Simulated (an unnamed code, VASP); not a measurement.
# Cross-check of GaP between VASP and the unnamed code, part 2 of 2

Wanted: the spread between two codes on one cell, functional and k mesh. The cell is taken from a series of runs on this material, whose earlier steps may have relaxed, scaled, displaced or heated it; both programs get it as it stands.

VASP 6.6.1 and the unnamed code.

So far: Starting point; the unnamed code: dielectric response, PBE.

**3. VASP: dielectric response, PBE**

Level of this step: PBE; plane waves and PAW (Ga_d, P) (VASP).

The same cell, functional and mesh now go to VASP, with its own data sets.

Lines of VASP's logs that name or quote its potential files are left out.

Input file INCAR:

```
SYSTEM = GaP
PREC = Accurate
ENCUT = 400
EDIFF = 1E-08
NELM = 120
ISMEAR = 0
SIGMA = 0.01
LREAL = .FALSE.
ALGO = Normal
GGA = PE
NBANDS = 15
LORBIT = 11
LWAVE = .FALSE.
LCHARG = .FALSE.
ISIF = 2
LEPSILON = .TRUE.
LASPH = .TRUE.
GGA_COMPAT = .FALSE.
EFERMI = MIDGAP
KPAR = 2
```

Input file POSCAR:

```
GaP
1.0
    0.0000000000      2.7252500000      2.7252500000
    2.7252500000      0.0000000000      2.7252500000
    2.7252500000      2.7252500000      0.0000000000
Ga P
1 1
Direct
    0.0000000000      0.0000000000      0.0000000000
    0.7500000000      0.7500000000      0.7500000000
```

Input file KPOINTS:

```
Automatic mesh
0
Gamma
7 7 7
0 0 0
```

The projector-augmented-wave data sets are Ga_d and P (PBE family, release 64).

On the command line:

```
> mpirun -np 2 vasp_std
```

Numbers of over 12 decimals in the logs are rounded to 6 here.

The program printed:

```text
[banner, memory and clock lines left out]
running    2 mpi-ranks, on    1 nodes
 distrk:  each k-point on    1 cores,    2 groups
 distr:  one band on    1 cores,    1 groups

 POSCAR found type information on POSCAR GaP
 POSCAR found :  2 types and       2 ions
 LDA part: xc-table for (Slater+PW92), standard interpolation
 POSCAR, INCAR and KPOINTS ok, starting setup
 FFT: planning ... GRIDC
 FFT: planning ... GRID_SOFT
 FFT: planning ... GRID
 WAVECAR not read
 entering main loop
       N       E                     dE             d eps       ncg     rms          rms(c)
DAV:   1     0.727986834564E+02    0.72799E+02   -0.78894E+03   616   0.146E+03
DAV:   2    -0.370154528326E+01   -0.76500E+02   -0.73089E+02   677   0.283E+02
DAV:   3    -0.928524981785E+01   -0.55837E+01   -0.55586E+01   740   0.632E+01
DAV:   4    -0.937945448002E+01   -0.94205E-01   -0.94182E-01   701   0.893E+00
DAV:   5    -0.938142686514E+01   -0.19724E-02   -0.19722E-02   803   0.113E+00    0.425E+00
DAV:   6    -0.913746115260E+01    0.24397E+00   -0.40063E-01   914   0.111E+01    0.281E+00
DAV:   7    -0.911026689894E+01    0.27194E-01   -0.98934E-02   748   0.218E+00    0.113E+00
DAV:   8    -0.911065042448E+01   -0.38353E-03   -0.14037E-02   733   0.151E+00    0.188E-01
DAV:   9    -0.911104747568E+01   -0.39705E-03   -0.14095E-03   728   0.547E-01    0.853E-02
DAV:  10    -0.911111378676E+01   -0.66311E-04   -0.11112E-04   948   0.113E-01    0.409E-02
DAV:  11    -0.911118542897E+01   -0.71642E-04   -0.98310E-05   656   0.836E-02    0.511E-03
DAV:  12    -0.911118514129E+01    0.28768E-06   -0.28241E-06   756   0.223E-02    0.275E-03
DAV:  13    -0.911118547175E+01   -0.33046E-06   -0.88765E-07   726   0.797E-03    0.183E-03
DAV:  14    -0.911118547470E+01   -0.29540E-08   -0.34173E-08   760   0.164E-03
   1 F= -.91111855E+01 E0= -.91111855E+01  d E =0.000000E+00
 Linear response reoptimize wavefunctions to high precision
DAV:   1    -0.911118547608E+01   -0.13770E-08   -0.36816E-09   726   0.407E-04
DAV:   2    -0.911118547605E+01    0.31832E-10   -0.11312E-10   440   0.814E-05
 Linear response G [H, r] |phi>, progress :
  Direction:   1
       N       E                     dE             d eps       ncg     rms
RMM:   1    -0.410944861057E+02   -0.41094E+02    0.16527E+02   701   0.232E+02
RMM:   2    -0.513083026380E+02   -0.10214E+02   -0.26842E+01  1258   0.340E+01
RMM:   3    -0.515648244326E+02   -0.25652E+00   -0.18609E+00  1223   0.832E+00
RMM:   4    -0.516097540734E+02   -0.44930E-01   -0.31662E-01  1292   0.237E+00
RMM:   5    -0.515920986395E+02    0.17655E-01    0.14469E-03  1302   0.632E-01
RMM:   6    -0.515934144777E+02   -0.13158E-02   -0.96073E-04  1313   0.210E-01
RMM:   7    -0.515934557467E+02   -0.41269E-04   -0.18411E-04  1295   0.701E-02
RMM:   8    -0.515935173492E+02   -0.61602E-04   -0.62661E-04  1332   0.275E-02
RMM:   9    -0.515934636597E+02    0.53689E-04   -0.58768E-05  1302   0.112E-02
RMM:  10    -0.515934591062E+02    0.45535E-05   -0.69349E-06  1322   0.509E-03
RMM:  11    -0.515934585766E+02    0.52955E-06   -0.30246E-07  1140   0.241E-03
RMM:  12    -0.515934585637E+02    0.12975E-07    0.14218E-07   953   0.126E-03
RMM:  13    -0.515934586207E+02   -0.57048E-07   -0.36786E-07   806   0.747E-04
RMM:  14    -0.515934587921E+02   -0.17135E-06   -0.20675E-06   666   0.537E-04
RMM:  15    -0.515934587771E+02    0.14928E-07   -0.19149E-06   592   0.446E-04
RMM:  16    -0.515934587955E+02   -0.18384E-07   -0.20980E-06   578   0.399E-04
RMM:  17    -0.515934587753E+02    0.20249E-07   -0.18980E-06   539   0.387E-04
RMM:  18    -0.515934587966E+02   -0.21347E-07   -0.21175E-06   498   0.363E-04
RMM:  19    -0.515934587742E+02    0.22400E-07   -0.19397E-06   478   0.370E-04
 Linear response G [H, r] |phi>, progress :
  Direction:   2
       N       E                     dE             d eps       ncg     rms
RMM:   1    -0.395291018872E+02   -0.39529E+02    0.14260E+02   705   0.232E+02
RMM:   2    -0.522604602874E+02   -0.12731E+02   -0.23677E+01  1253   0.330E+01
RMM:   3    -0.527336683041E+02   -0.47321E+00   -0.16501E+00  1208   0.804E+00
RMM:   4    -0.527858715405E+02   -0.52203E-01   -0.30274E-01  1285   0.235E+00
RMM:   5    -0.527690728783E+02    0.16799E-01    0.96114E-04  1291   0.592E-01
RMM:   6    -0.527703326697E+02   -0.12598E-02   -0.62820E-04  1315   0.191E-01
RMM:   7    -0.527703789729E+02   -0.46303E-04   -0.19705E-04  1294   0.656E-02
RMM:   8    -0.527704369063E+02   -0.57933E-04   -0.61644E-04  1323   0.253E-02
RMM:   9    -0.527703834335E+02    0.53473E-04   -0.59580E-05  1320   0.106E-02
RMM:  10    -0.527703789532E+02    0.44803E-05   -0.83980E-06  1305   0.495E-03
RMM:  11    -0.527703783599E+02    0.59333E-06   -0.13494E-06  1156   0.247E-03
RMM:  12    -0.527703782400E+02    0.11994E-06    0.15540E-07   959   0.135E-03
RMM:  13    -0.527703783606E+02   -0.12060E-06   -0.98913E-07   778   0.845E-04
RMM:  14    -0.527703783977E+02   -0.37138E-07   -0.13537E-06   639   0.676E-04
[...]
RMM:  18    -0.527703783263E+02    0.10150E-06   -0.48112E-07   517   0.530E-04
RMM:  19    -0.527703783758E+02   -0.49520E-07   -0.16146E-06   499   0.537E-04
 Linear response G [H, r] |phi>, progress :
  Direction:   3
       N       E                     dE             d eps       ncg     rms
[...]
RMM:   5    -0.156615978252E+01   -0.72417E-05   -0.44562E-05  1275   0.379E-02
RMM:   6    -0.156616001002E+01   -0.22750E-06   -0.54977E-06  1290   0.125E-02
RMM:   7    -0.156616027254E+01   -0.26252E-06   -0.12874E-06  1285   0.424E-03
RMM:   8    -0.156616020663E+01    0.65912E-07    0.33825E-08  1250   0.152E-03
RMM:   9    -0.156616022954E+01   -0.22911E-07   -0.92666E-08  1145   0.523E-04
RMM:  10    -0.156616021897E+01    0.10565E-07    0.23647E-08  1006   0.201E-04
RMM:  11    -0.156616022250E+01   -0.35303E-08   -0.10084E-08   696   0.852E-05
 change of polarisation eV/A/(eV/A) component  2 :     1.712     3.132    -0.475
 dielectric tensor                  component  2 :     7.651    15.002    -2.124
 Linear response to external field (no local field effect), progress :
  Direction:   3
       N       E                     dE             d eps       ncg     rms          rms(c)
RMM:   1    -0.167104181310E+00   -0.16710E+00    0.18076E+00   664   0.629E+00
RMM:   2    -0.684645283842E+00   -0.51754E+00   -0.62783E-02  1205   0.150E+00
RMM:   3    -0.687609451624E+00   -0.29642E-02   -0.12456E-02  1254   0.448E-01
RMM:   4    -0.687764932783E+00   -0.15548E-03   -0.44952E-04  1271   0.119E-01
RMM:   5    -0.687768663935E+00   -0.37312E-05   -0.27746E-05  1269   0.336E-02
RMM:   6    -0.687769832390E+00   -0.11685E-05   -0.61335E-06  1265   0.107E-02
RMM:   7    -0.687769694923E+00    0.13747E-06   -0.75903E-08  1240   0.358E-03
RMM:   8    -0.687769761012E+00   -0.66090E-07   -0.31349E-07  1184   0.130E-03
RMM:   9    -0.687769733964E+00    0.27048E-07    0.28525E-08  1038   0.472E-04
RMM:  10    -0.687769741186E+00   -0.72218E-08   -0.34271E-08   875   0.200E-04
 change of polarisation eV/A/(eV/A) component  3 :     0.425    -0.475     1.376
 dielectric tensor                  component  3 :     1.899    -2.125     7.149
 Linear response to external field, progress :
  Direction:   1
       N       E                     dE             d eps       ncg     rms          rms(c)
RMM:   1    -0.188405859948E+00   -0.18841E+00    0.47754E+00  2120   0.812E+00
RMM:   2    -0.126062271317E+01   -0.10722E+01   -0.79067E-02  3849   0.176E+00    0.151E+00
RMM:   3    -0.123160927331E+01    0.29013E-01   -0.30054E-02  3857   0.100E+00    0.905E-01
RMM:   4    -0.127767211532E+01   -0.46063E-01   -0.28311E-02  3910   0.969E-01    0.188E-01
RMM:   5    -0.129320813808E+01   -0.15536E-01   -0.17163E-03  3978   0.285E-01    0.416E-02
RMM:   6    -0.129947555943E+01   -0.62674E-02   -0.23142E-04  4002   0.100E-01    0.326E-02
RMM:   7    -0.130013791728E+01   -0.66236E-03   -0.24078E-06  3825   0.390E-02    0.307E-03
RMM:   8    -0.130048889951E+01   -0.35098E-03   -0.97113E-06  4177   0.132E-02    0.180E-03
RMM:   9    -0.130045494307E+01    0.33956E-04    0.29708E-06  3933   0.499E-03    0.617E-04
RMM:  10    -0.130045925708E+01   -0.43140E-05   -0.26538E-07  4009   0.192E-03    0.262E-04
RMM:  11    -0.130045132461E+01    0.79325E-05    0.46228E-07  4016   0.848E-04    0.113E-04
RMM:  12    -0.130044959133E+01    0.17333E-05    0.16427E-08  3697   0.321E-04    0.406E-05
RMM:  13    -0.130044935291E+01    0.23842E-06   -0.26484E-09  2114   0.139E-04    0.911E-06
 change of polarisation eV/A/(eV/A) component  1 :     2.413     0.868     0.350
 dielectric tensor                  component  1 :    11.785     3.879     1.562
 Linear response to external field, progress :
  Direction:   2
       N       E                     dE             d eps       ncg     rms          rms(c)
RMM:   1    -0.188589887095E+00   -0.18859E+00    0.47735E+00  2120   0.812E+00
RMM:   2    -0.126063473593E+01   -0.10720E+01   -0.79059E-02  3847   0.175E+00    0.151E+00
RMM:   3    -0.123161021474E+01    0.29025E-01   -0.30135E-02  3856   0.100E+00    0.906E-01
RMM:   4    -0.127769882567E+01   -0.46089E-01   -0.28423E-02  3910   0.969E-01    0.188E-01
RMM:   5    -0.129314357613E+01   -0.15445E-01   -0.16991E-03  3976   0.285E-01    0.418E-02
RMM:   6    -0.129948022809E+01   -0.63367E-02   -0.21893E-04  3997   0.100E-01    0.326E-02
RMM:   7    -0.130014202155E+01   -0.66179E-03   -0.11469E-05  3825   0.390E-02    0.302E-03
RMM:   8    -0.130048917893E+01   -0.34716E-03   -0.58602E-06  4172   0.132E-02    0.179E-03
RMM:   9    -0.130045605579E+01    0.33123E-04    0.32080E-06  3946   0.498E-03    0.622E-04
RMM:  10    -0.130045936026E+01   -0.33045E-05   -0.36449E-08  4002   0.192E-03    0.252E-04
RMM:  11    -0.130045259529E+01    0.67650E-05    0.25630E-07  4039   0.854E-04    0.123E-04
RMM:  12    -0.130045027043E+01    0.23249E-05    0.41406E-08  3718   0.324E-04    0.384E-05
RMM:  13    -0.130045012261E+01    0.14782E-06   -0.11378E-08  2146   0.138E-04    0.123E-05
RMM:  14    -0.130044950408E+01    0.61853E-06   -0.17817E-08  1450   0.794E-05    0.329E-06
 change of polarisation eV/A/(eV/A) component  2 :     0.862     2.413     0.307
 dielectric tensor                  component  2 :     3.852    11.785     1.372
 Linear response to external field, progress :
  Direction:   3
       N       E                     dE             d eps       ncg     rms          rms(c)
RMM:   1    -0.187021611362E+00   -0.18702E+00    0.47892E+00  2119   0.812E+00
RMM:   2    -0.126061980642E+01   -0.10736E+01   -0.79380E-02  3848   0.176E+00    0.151E+00
RMM:   3    -0.123161382465E+01    0.29006E-01   -0.29979E-02  3862   0.100E+00    0.905E-01
RMM:   4    -0.127769140404E+01   -0.46078E-01   -0.28384E-02  3908   0.968E-01    0.188E-01
RMM:   5    -0.129319814136E+01   -0.15507E-01   -0.16655E-03  3976   0.285E-01    0.416E-02
RMM:   6    -0.129947711090E+01   -0.62790E-02   -0.21798E-04  3998   0.100E-01    0.326E-02
RMM:   7    -0.130013968402E+01   -0.66257E-03   -0.42201E-06  3828   0.391E-02    0.305E-03
RMM:   8    -0.130048990021E+01   -0.35022E-03   -0.79872E-06  4167   0.132E-02    0.180E-03
RMM:   9    -0.130045610789E+01    0.33792E-04    0.39696E-06  3934   0.500E-03    0.615E-04
RMM:  10    -0.130046036796E+01   -0.42601E-05    0.11817E-07  4002   0.192E-03    0.263E-04
RMM:  11    -0.130045239841E+01    0.79695E-05    0.61749E-07  4012   0.846E-04    0.111E-04
RMM:  12    -0.130045073122E+01    0.16672E-05    0.16115E-07  3687   0.320E-04    0.402E-05
RMM:  13    -0.130045048818E+01    0.24304E-06    0.40027E-08  2127   0.138E-04    0.893E-06
 change of polarisation eV/A/(eV/A) component  3 :     0.662     0.556     2.413
 dielectric tensor                  component  3 :     2.957     2.484    11.785
 Born effective charges drift removed
```

OUTCAR, selected parts (step 3):

```text
ion  position               nearest neighbor table
   1  0.000  0.000  0.000-   2 2.36   2 2.36   2 2.36   2 2.36
   2  0.750  0.750  0.750-   1 2.36   1 2.36   1 2.36   1 2.36

  LATTYP: Found a face centered cubic cell.
 ALAT       =     5.4505000000

 Subroutine GETGRP returns: Found 24 space group operations
 (whereof 24 operations were pure point group operations)

The static configuration has the point symmetry T_d .

 Found     20 irreducible k-points:

   k-points           NKPTS =     20   k-points in BZ     NKDIM =     20   number of bands    NBANDS=     15

   dimension x,y,z NGX =    28 NGY =   28 NGZ =   28
   dimension x,y,z NGXF=    56 NGYF=   56 NGZF=   56

   ENCUT  =  400.0 eV  29.40 Ry    5.42 a.u.   6.29  6.29  6.29*2*pi/ulx,y,z

   NELECT =      18.0000    total number of electrons

 k-points in reciprocal lattice and weights: Automatic mesh
   0.00000000  0.00000000  0.00000000       0.003
   0.14285714  0.00000000  0.00000000       0.023
   0.28571429  0.00000000  0.00000000       0.023
   0.42857143  0.00000000  0.00000000       0.023
   0.14285714  0.14285714  0.00000000       0.017
   0.28571429  0.14285714  0.00000000       0.070
   0.42857143  0.14285714  0.00000000       0.070
  -0.42857143  0.14285714  0.00000000       0.070
  -0.28571429  0.14285714  0.00000000       0.070
[...]
-0.42857143  0.42857143  0.14285714       0.070
  -0.28571429  0.42857143  0.14285714       0.070

 average (electrostatic) potential at core
       1 -65.3824       2 -83.3984

  Total        0.5773133      0.5773133      0.5773133      0.0000000     -0.0000000      0.0000000
  in kB       22.8493111     22.8493111     22.8493111      0.0000000     -0.0000000      0.0000000
  external PRESSURE =      22.8493111 kB  Pullay stress =       0.0000000 kB

  energy-cutoff  :      400.00
  volume of cell :       40.48
      direct lattice vectors                 reciprocal lattice vectors
     0.000000000  2.725250000  2.725250000    -0.183469406  0.183469406  0.183469406
     2.725250000  0.000000000  2.725250000     0.183469406 -0.183469406  0.183469406
     2.725250000  2.725250000  0.000000000     0.183469406  0.183469406 -0.183469406

 POSITION                                       TOTAL-FORCE (eV/Angst)
 -----------------------------------------------------------------------------------
      0.00000      0.00000      0.00000         0.000000      0.000000      0.000000
      4.08788      4.08788      4.08788        -0.000000     -0.000000     -0.000000
 -----------------------------------------------------------------------------------
    total drift:                               -0.000001     -0.000001     -0.000001

 MACROSCOPIC STATIC DIELECTRIC TENSOR (including local field effects in DFT)
 ------------------------------------------------------
          11.785425     0.000000    -0.000000
           0.000000    11.785425     0.000000
          -0.000000     0.000000    11.785425
 ------------------------------------------------------

 PIEZOELECTRIC TENSOR (including local field effects)  for field in x, y, z        (C/m^2)
          XX          YY          ZZ          XY          YZ          ZX
  --------------------------------------------------------------------------------
  x    -0.00000     0.00000     0.00000     0.00000     0.83496    -0.00000
  y     0.00000     0.00000     0.00000    -0.00000     0.00000     0.83496
  z     0.00000     0.00000     0.00000     0.83496    -0.00000     0.00000

 BORN EFFECTIVE CHARGES (including local field effects) (in |e|, cummulative output)
 ---------------------------------------------------------------------------------
 ion    1
    1     2.27075     0.00000     0.00000
    2     0.00000     2.27075     0.00000
    3     0.00000     0.00000     2.27075
 ion    2
    1    -2.27075     0.00000     0.00000
    2    -0.00000    -2.27075    -0.00000
    3    -0.00000     0.00000    -2.27075
```

**4. Side by side**

Known differences besides the potentials themselves: fixed occupations in the unnamed code, narrow Gaussian smearing in VASP; VASP's response is taken on the typed mesh, the unnamed code refines its own for the field response alone; the cutoff is 420 eV in the unnamed code and 400 eV in VASP. Total energies have different zeros and are not compared.

Both answers:

```
quantity  unnamed  VASP  difference
   ε∞ xx   10.37  11.79    -11.99 %
   ε∞ yy   10.37  11.79    -11.99 %
   ε∞ zz   10.37  11.79    -11.99 %
```

**5. Summary of results**

```yaml
difference_in_eps_infinity_xx_dielectric_response_pbe: -12 %
```

What this shows: The difference in ε∞ xx is -12 % (dielectric response, PBE), beyond the 5 % picked in this series as the mark of a large difference. What causes the difference of the dielectric response, PBE pair stays open here. Such differences can come from data sets, numerical settings and the points named under the comparisons, not from the functional's error against experiment.

**Going back: too coarse a k mesh for the dielectric tensor**

The dielectric tensor of VASP's dielectric run in step 3 comes from a 7×7×7 mesh. It converges far more slowly with the k mesh than the energy does, because the transitions with the least energy weigh most and often lie in a small part of the zone. VASP doesn't warn of that, so only denser meshes can show it.

The rerun has a denser mesh. Changes to INCAR:

```diff
-KPAR = 2
+KPAR = 8
```

KPOINTS:

```
Automatic mesh
0
Gamma
21 21 21
0 0 0
```

KPAR shares the k points among the ranks. Before and after:

| run | k mesh | ε∞ xx | Born charge xx of the first Ga (e) | Born charge xx of the first P (e) |
| --- | --- | --- | --- | --- |
| first run | 7×7×7 | 11.785 | 2.271 | -2.271 |
| the same again | 7×7×7 | 11.785 | 2.271 | -2.271 |
| test | 11×11×11 | 10.530 | 2.178 | -2.178 |
| test | 14×14×14 | 10.400 | 2.171 | -2.171 |
| rerun | 21×21×21 | 10.364 | 2.169 | -2.169 |

The last two rows agree within 0.036 in ε∞ and 0.002 e, so these results are converged in this setting to about that. The first run was on 2 MPI ranks of Intel Xeon at 2.80GHz (Skylake/Cascade Lake), shared host. The new runs used another build of VASP 6.6.1, on 8 MPI ranks of AMD EPYC (Zen 3) in a virtual machine, shared host.

ε∞ xx goes from 11.785 to 10.364 (-12.1 %), the Born charge xx of the first Ga goes from 2.271 to 2.169 e (-4.5 %) and the Born charge xx of the first P goes from -2.271 to -2.169 e (-4.5 %). These values supersede the first ones. Other numbers and conclusions above still rest on the first settings, and may be off too.

Beside the unnamed code, whose run is unchanged and keeps its own mesh (differences are the unnamed code less VASP):

| quantity | unnamed code | VASP, first | VASP, rerun | difference, first | difference, rerun |
| --- | --- | --- | --- | --- | --- |
| ε∞ xx | 10.373 | 11.785 | 10.364 | -1.413 | +0.009 |

The rerun lies closer to the unnamed code, so VASP's set-up was at least part of the first difference there.

[Lines on the potential files, build, host, timing and source positions are cut from VASP's logs without a mark.]

[Logs are printed without paths, hosts, clocks, repeated set-up lines and the standing remarks that a program may print on its own settings, such as how far it seeks lower states.]

[Hosts, paths, dates, database ids (printed as entryN), source tags and the programs' standing remarks are cut or masked in the printed files.]

[VASP runs that did not converge can be left out without a line of their own.]
